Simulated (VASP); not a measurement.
# FeBrF in VASP: settings compared

Aim: see how the results for FeBrF move with the level of theory and the settings. Levels: LDA, HSE06. Tasks: relaxation of cell and atoms, single point.

Program: VASP 6.6.1. These are calculated values, not measurements. Logs are shortened: lines on timing, memory, paths and dates and some standing lists are left out, and cuts for length are marked.

### Step 1. The cell of the first run

The cell holds a slab with vacuum, 3 atoms: a = 3.295 Å, b = 3.295 Å, c = 29.260 Å, α = 90.00°, β = 90.00°, γ = 120.00°.

### Step 2. Relaxation of cell and atoms, LDA

The input, INCAR:

```
SYSTEM = FeBrF
ALGO = Normal
AMIX = 0.1
AMIX_MAG = 0.4
BMIX = 1E-4
BMIX_MAG = 1E-4
DIPOL = 0.5 0.5 0.308
EDIFF = 1E-7
EDIFFG = -0.005
ENCUT = 800
GGA = CA
GGA_COMPAT = .False.
IBRION = 2
IDIPOL = 3
ISIF = 3
ISMEAR = -1
KPAR = 4
LASPH = .True.
LCHARG = .False.
LDIPOL = .True.
LREAL = .False.
LWAVE = .False.
NELM = 300
NELMDL = -8
NELMIN = 4
NSW = 80
PREC = Accurate
SIGMA = 0.02
```

The input, KPOINTS:

```
k-points
0
Gamma
  12 12 1
  0 0 0
```

The input, POSCAR:

```
FeBrF
1.0
    3.2947788549      0.0000000000      0.0000000000
   -1.6473894275      2.8533621882      0.0000000000
    0.0000000000      0.0000000000     29.2595166400
Fe F Br
1 1 1
Direct
    0.3333333333      0.6666666667      0.3076519031
    0.6666666667      0.3333333333      0.3514273679
    0.6666666667      0.3333333333      0.2636974219
```

Potentials or basis: VASP PAW LDA potentials, release 64 (Fe, F, Br).

Launch:

```sh
$ cat potpaw_LDA.64/Fe/POTCAR potpaw_LDA.64/F/POTCAR potpaw_LDA.64/Br/POTCAR > POTCAR
$ mpirun -np 4 vasp_std > vasp.out
```

OUTCAR:

```text
SYSTEM = FeBrF
   AMIX = 0.1
   AMIX_MAG = 0.4
   EDIFF = 1E-7
   EDIFFG = -0.005
   ENCUT = 800
   GGA = CA
   IBRION = 2
   ISIF = 3
   ISMEAR = -1
   LASPH = .True.
   LREAL = .False.
   NELM = 300
   NELMDL = -8
   NELMIN = 4
   NSW = 80
   PREC = Accurate

 ion  position               nearest neighbor table
   1  0.333  0.667  0.308-   2 2.29   2 2.29   2 2.29   3 2.30   3 2.30   3 2.30
   2  0.667  0.333  0.351-   1 2.29   1 2.29   1 2.29
   3  0.667  0.333  0.264-   1 2.30   1 2.30   1 2.30

  LATTYP: Found a hexagonal cell.
 ALAT       =     3.2947788549
 C/A-ratio  =     8.8805707237

  Lattice vectors:

 A1 = (   3.2947788549,   0.0000000000,   0.0000000000)
 A2 = (  -1.6473894275,   2.8533621882,   0.0000000000)
 A3 = (   0.0000000000,   0.0000000000,  29.2595166400)

Analysis of symmetry for initial positions (statically):
=====================================================================
 Subroutine PRICEL returns:
 Original cell was already a primitive cell.

 Routine SETGRP: Setting up the symmetry group for a
 hexagonal supercell.

 Subroutine GETGRP returns: Found  6 space group operations
 (whereof  6 operations were pure point group operations)
 out of a pool of 24 trial point group operations.

The static configuration has the point symmetry C_3v.

Analysis of symmetry for dynamics (positions and initial velocities):
=====================================================================
 Subroutine PRICEL returns:
 Original cell was already a primitive cell.

 Routine SETGRP: Setting up the symmetry group for a
 hexagonal supercell.

 Subroutine GETGRP returns: Found  6 space group operations
 (whereof  6 operations were pure point group operations)
 out of a pool of 24 trial point group operations.

The dynamic configuration has the point symmetry C_3v.

 Subroutine INISYM returns: Found  6 space group operations
 (whereof  6 operations are pure point group operations),
 and found     1 'primitive' translations

----------------------------------------------------------------------------------------

                                     Primitive cell

  volume of cell :     275.0745

  direct lattice vectors                    reciprocal lattice vectors
     3.294778855  0.000000000  0.000000000     0.303510507  0.175231873  0.000000000
    -1.647389428  2.853362188  0.000000000     0.000000000  0.350463746  0.000000000
     0.000000000  0.000000000 29.259516640     0.000000000  0.000000000  0.034176915

  length of vectors
     3.294778855  3.294778855 29.259516640     0.350463746  0.350463746  0.034176915

  position of ions in fractional coordinates (direct lattice)
     0.333333333  0.666666667  0.307651903
     0.666666667  0.333333333  0.351427368
     0.666666667  0.333333333  0.263697422

  ion indices of the primitive-cell ions
   primitive index   ion index
                 1           1
                 2           2
                 3           3

----------------------------------------------------------------------------------------

 KPOINTS: k-points

Automatic generation of k-mesh.
 Grid dimensions read from file:
 generate k-points for:   12   12    1

 Generating k-lattice:

  Cartesian coordinates                     Fractional coordinates (reciprocal lattice)
     0.025292542  0.014602656  0.000000000     0.083333333  0.000000000  0.000000000
     0.000000000  0.029205312  0.000000000     0.000000000  0.083333333  0.000000000
     0.000000000  0.000000000  0.034176915     0.000000000  0.000000000  1.000000000

  Length of vectors
     0.029205312  0.029205312  0.034176915

  Shift w.r.t. Gamma in fractional coordinates (k-lattice)
     0.000000000  0.000000000  0.000000000

 Subroutine IBZKPT returns following result:
 ===========================================

 Found     19 irreducible k-points:

 Following reciprocal coordinates:
            Coordinates               Weight
  0.000000  0.000000  0.000000      1.000000
  0.083333  0.000000  0.000000      6.000000
  0.166667  0.000000  0.000000      6.000000
  0.250000  0.000000  0.000000      6.000000
  0.333333  0.000000  0.000000      6.000000
  0.416667  0.000000  0.000000      6.000000
[... 11 lines left out ...]
  0.333333  0.250000  0.000000     12.000000
  0.333333  0.333333  0.000000      2.000000
   k-points           NKPTS =     19   k-points in BZ     NKDIM =     19   number of bands    NBANDS=     15
   number of dos      NEDOS =    301   number of ions     NIONS =      3
   total plane-waves  NPLWV = 243000
   dimension x,y,z NGX =    30 NGY =   30 NGZ =  270
   dimension x,y,z NGXF=    60 NGYF=   60 NGZF=  540
   ions per type =               1   1   1
   NGX,Y,Z   is equivalent  to a cutoff of  15.14, 15.14, 15.34 a.u.
   NGXF,Y,Z  is equivalent  to a cutoff of  30.27, 30.27, 30.68 a.u.
 SYSTEM =  FeBrF
   PREC   = accura    normal or accurate (medium, high low for compatibility)
   ISTART =      0    job   : 0-new  1-cont  2-samecut
   ICHARG =      2    charge: 1-file 2-atom 10-const
   ISPIN  =      1    spin polarized calculation?
   LNONCOLLINEAR =      F non collinear calculations
   LSORBIT =      F    spin-orbit coupling
   LASPH  =      T    aspherical Exc in radial PAW
   ENCUT  =  800.0 eV  58.80 Ry    7.67 a.u.   7.60  7.60 67.48*2*pi/ulx,y,z
   NELM   =    300;   NELMIN=  4; NELMDL= -8     # of ELM steps
   EDIFF  = 0.1E-06   stopping-criterion for ELM
   LREAL  =      F    real-space projection
   EDIFFG = -.5E-02   stopping-criterion for IOM
   NSW    =     80    number of steps for IOM
   IBRION =      2    ionic relax: 0-MD 1-quasi-New 2-CG
   NFREE  =      1    steps in history (QN), initial steepest desc. (CG)
   ISIF   =      3    stress and relaxation
   ISYM   =      2    0-nonsym 1-usesym 2-fastsym
   POTIM  = 0.5000    time-step for ionic-motion
   TEBEG  =    0.0;   TEEND  =   0.0 temperature during run
   PSTRESS=    0.0 pullay stress
   NELECT =      22.0000    total number of electrons
   NUPDOWN=      -1.0000    fix difference up-down
   EMIN   =  10.00;   EMAX   =-10.00  energy-range for DOS
   EFERMI =   0.00;   METHOD = LEGACY
   ISMEAR =    -1;   SIGMA  =   0.02  broadening in eV -4-tet -1-fermi 0-gaus
   EFERMI_NEDOS =   21; number of points for ismear=-14 and -15
   IALGO  =     38    algorithm
   IMIX   =      4    mixing-type and parameters
     AMIX     =   0.10;   BMIX     =  0.00
     AMIX_MAG =   0.40;   BMIX_MAG =  0.00
  volume/ion in A,a.u.               =      91.69       618.76
  Fermi-wavevector in a.u.,A,eV,Ry     =   0.705341  1.332901  6.768974  0.497506
  Thomas-Fermi vector in A             =   1.790826
   LORBIT       =      0    0 simple, 1 ext, 2 COOP (PROOUT), +10 PAW based schemes
   GGA     = CA    functional components
   LHFCALC =     F    Hartree Fock is set to
   AEXX    =    0.0000 exact exchange contribution
   IVDW    =     0    specifies the selected vdW correction
   LEPSILON=     F    determine dielectric tensor
   LRPA    =     F    only Hartree local field effects (RPA)
 conjugate gradient relaxation of ions
 non-spin polarized calculation
  energy-cutoff  :      800.00
  volume of cell :      275.07
 maximum number of plane-waves:     14203
   NGX = 15   NGY = 15   NGZ =135

--------------------------------------- Ionic step        1  -------------------------------------------

 number of electron      22.0000004 magnetization

 dipolmoment           0.000000      0.000000      0.223428 electrons x Angstroem

 Free energy of the ion-electron system (eV)
  ---------------------------------------------------
  ext. energy  EPLUGINS =         0.00000000
  ---------------------------------------------------
  free energy    TOTEN  =       -14.47698774 eV

  energy without entropy =      -14.47687625  energy(sigma->0) =      -14.47693199

------------------------ aborting loop because EDIFF is reached ----------------------------------------

  FORCE on cell =-STRESS in cart. coord.  units (eV):
  Direction    XX          YY          ZZ          XY          YZ          ZX
  --------------------------------------------------------------------------------------
  -------------------------------------------------------------------------------------
  Total       -2.3767186     -2.3767186     -1.8889672      0.0000000      0.0000000      0.0000000
  in kB      -13.8432490    -13.8432490    -11.0023301      0.0000000      0.0000000      0.0000000
  external PRESSURE =     -12.8962760 kB  Pullay stress =       0.0000000 kB

 VOLUME and BASIS-vectors are now :
 -----------------------------------------------------------------------------
  energy-cutoff  :      800.00
  volume of cell :      275.07
      direct lattice vectors                 reciprocal lattice vectors
     3.294778855  0.000000000  0.000000000     0.303510507  0.175231873  0.000000000
    -1.647389428  2.853362188  0.000000000     0.000000000  0.350463746  0.000000000
     0.000000000  0.000000000 29.259516640     0.000000000  0.000000000  0.034176915
[... 223 lines left out ...]
 POSITION                                       TOTAL-FORCE (eV/Angst)
 -----------------------------------------------------------------------------------
     -0.00000      1.84681      8.88744        -0.000000      0.000000     -0.005827
      1.59939      0.92341     10.12727        -0.000000      0.000000     -0.009115
      1.59939      0.92341      7.62348         0.000000     -0.000000      0.014941
 -----------------------------------------------------------------------------------
    total drift:                               -0.000000      0.000000      0.000087

  FREE ENERGIE OF THE ION-ELECTRON SYSTEM (eV)
  ---------------------------------------------------
  free  energy   TOTEN  =       -14.5739153174 eV

  energy  without entropy=      -14.5738520865  energy(sigma->0) =      -14.57388370

--------------------------------------- Ionic step        8  -------------------------------------------

 number of electron      21.9999997 magnetization

 dipolmoment           0.000000     -0.000000      0.206455 electrons x Angstroem

 Free energy of the ion-electron system (eV)
  ---------------------------------------------------
  ext. energy  EPLUGINS =         0.00000000
  ---------------------------------------------------
  free energy    TOTEN  =       -14.57392435 eV

  energy without entropy =      -14.57386238  energy(sigma->0) =      -14.57389337

 E-fermi :  -4.0099     XC(G=0):  -2.2455

 val. band max:       -4.1583270990   @ k =   0.3333   0.3333   0.0000
 cond. band min:      -3.8642895929   @ k =   0.3333   0.0000   0.0000
 fundamental gap:      0.2940375061
 Fermi energy:        -4.0099481093

 k-point     1 :       0.0000    0.0000    0.0000
  band No.  band energies     occupation
      1     -26.2036      2.00000
      2     -22.5710      2.00000
      3     -11.3960      2.00000
      4      -8.6141      2.00000
      5      -8.6141      2.00000
      6      -7.7091      2.00000
      7      -7.7091      2.00000
      8      -7.1700      2.00000
      9      -4.8949      2.00000
     10      -4.5833      2.00000
     11      -4.5833      2.00000
     12      -3.2078      0.00000
     13      -3.2078      0.00000
     14      -1.3978      0.00000
     15      -0.3376      0.00000
[... 307 lines left out ...]
 k-point    19 :       0.3333    0.3333    0.0000
  band No.  band energies     occupation
      1     -25.9729      2.00000
      2     -21.1122      2.00000
      3     -11.5631      2.00000
      4     -11.3092      2.00000
      5      -9.9598      2.00000
      6      -8.8761      2.00000
      7      -8.4165      2.00000
      8      -7.2265      2.00000
      9      -5.3142      2.00000
     10      -4.8660      2.00000
     11      -4.1583      1.99880
     12      -3.5434      0.00000
     13      -3.3356      0.00000
     14       1.2705      0.00000
     15       1.8899      0.00000

------------------------ aborting loop because EDIFF is reached ----------------------------------------

 vacuum level on the upper side and lower side of the slab       (xc-potential included)         2.056        -2.098

  FORCE on cell =-STRESS in cart. coord.  units (eV):
  Direction    XX          YY          ZZ          XY          YZ          ZX
  --------------------------------------------------------------------------------------
  -------------------------------------------------------------------------------------
  Total        0.0000761      0.0000761     -0.0072430     -0.0000000      0.0000000     -0.0000000
  in kB        0.0004770      0.0004770     -0.0453935     -0.0000000      0.0000000     -0.0000000
  external PRESSURE =      -0.0148132 kB  Pullay stress =       0.0000000 kB

 VOLUME and BASIS-vectors are now :
 -----------------------------------------------------------------------------
  energy-cutoff  :      800.00
  volume of cell :      255.65
      direct lattice vectors                 reciprocal lattice vectors
     3.198072100  0.000000000  0.000000000     0.312688385  0.180530723 -0.000000000
    -1.599036050  2.769611681 -0.000000000    -0.000000000  0.361061447  0.000000000
     0.000000000 -0.000000000 28.862285249    -0.000000000  0.000000000  0.034647291

 POSITION                                       TOTAL-FORCE (eV/Angst)
 -----------------------------------------------------------------------------------
     -0.00000      1.84641      8.88578        -0.000000      0.000000     -0.001252
      1.59904      0.92320     10.12533        -0.000000      0.000000     -0.001739
      1.59904      0.92320      7.62233         0.000000     -0.000000      0.002990
 -----------------------------------------------------------------------------------
    total drift:                               -0.000000      0.000000      0.000007

  FREE ENERGIE OF THE ION-ELECTRON SYSTEM (eV)
  ---------------------------------------------------
  free  energy   TOTEN  =       -14.5739243530 eV

  energy  without entropy=      -14.5738623816  energy(sigma->0) =      -14.57389337

 reached required accuracy - stopping structural energy minimisation

 vacuum level on the upper side and lower side of the slab         3.777        -0.440
```

Wall time 11 min (4 MPI ranks of Intel Xeon Platinum 8259CL at 2.50GHz (Skylake/Cascade Lake), shared host); peak memory 0.59 GiB.

What came out:

- Free energy: -14.5739 eV
- Relaxed cell: a = 3.198 Å, b = 3.198 Å, c = 28.862 Å, α = 90.00°, β = 90.00°, γ = 120.00°
- Space group after relaxing (to 0.1 Å): P3m1 (No. 156)
- Energy gained by relaxing: 32.3 meV/atom
- Ionic steps: 8
- Band gap on the k mesh: 0.29 eV (least direct gap 0.40 eV)

Forces in eV/Å, atoms in the order of the input:
```
Fe   0.000  0.000 -0.001
F    0.000  0.000 -0.002
Br   0.000  0.000  0.003
```

The path:
```
step  energy change (eV)  largest force (eV/Å)  pressure (GPa)  volume (Å³)
   1              0.0000                0.8123           -1.29       275.07
   2             -0.0413                1.2610            1.09       246.72
   3             -0.0913                0.2650           -0.07       258.03
   4             -0.0913                0.2906           -0.04       257.70
   5             -0.0969                0.0176            0.01       255.47
   6             -0.0969                0.0125            0.02       255.43
   7             -0.0969                0.0149           -0.02       255.80
   8             -0.0969                0.0030            0.00       255.65
```

Final structure:
```cif
data_structure
_symmetry_space_group_name_H-M 'P 1'
_symmetry_Int_Tables_number 1
_cell_length_a 3.1981
_cell_length_b 3.1981
_cell_length_c 28.8623
_cell_angle_alpha 90.000
_cell_angle_beta 90.000
_cell_angle_gamma 120.000
_cell_volume 255.65
loop_
_atom_site_label
_atom_site_type_symbol
_atom_site_fract_x
_atom_site_fract_y
_atom_site_fract_z
_atom_site_occupancy
Fe1 Fe 0.33333 0.66667 0.30787 1
F1 F 0.66667 0.33333 0.35082 1
Br1 Br 0.66667 0.33333 0.26409 1
```

Levels at points of the mesh, in eV from the valence-band top:
| k point | band 7 | band 8 | band 9 | band 10 | band 11 | band 12 | band 13 | band 14 | band 15 |
| --- | --- | --- | --- | --- | --- | --- | --- | --- | --- |
| (0.00, 0.00, 0.00) | -3.55 | -3.01 | -0.74 | -0.43 | -0.43 | 0.95 | 0.95 | 2.76 | 3.82 |
| (0.50, 0.00, 0.00) | -3.94 | -2.99 | -1.43 | -0.20 | -0.16 | 0.39 | 0.87 | 4.43 | 5.44 |

Caveat: the relaxation moved the vacuum too, so the length across it says nothing of the material; the run has no spin polarisation.

[end of part 1 of 2]

Follow-up:

There is a fault in the input of one of the VASP runs behind these results (FeBrF, LDA, 12×12×1 mesh). ISIF = 3 relaxes the whole cell, including the vector across the vacuum. That length has no physical value to relax to, so the relaxed volume means nothing, and if the vacuum shrinks the periodic images begin to interact. Only the in-plane vectors should relax.

So the calculation was run again with this line in the INCAR, all else as before:

```
LATTICE_CONSTRAINTS = .TRUE. .TRUE. .FALSE.
```

|  | first run | second run |
| --- | --- | --- |
| length of the vector across the vacuum (Å) | 28.862 | 29.260 |
| relaxed length of the first cell vector (Å) | 3.198 | 3.198 |
| relaxed length of the second cell vector (Å) | 3.198 | 3.198 |
| gap on the k mesh (eV) | 0.29 | 0.29 |

The first run's third vector and volume are artefacts of the relaxation. The in-plane vectors agree to 0.002 Å, so those stand.

Both runs used VASP 6.6.1, the later one in a build with local bug fixes that don't change this comparison. The second took 35 min on one core of an Intel Xeon Platinum 8375C, on a shared host.
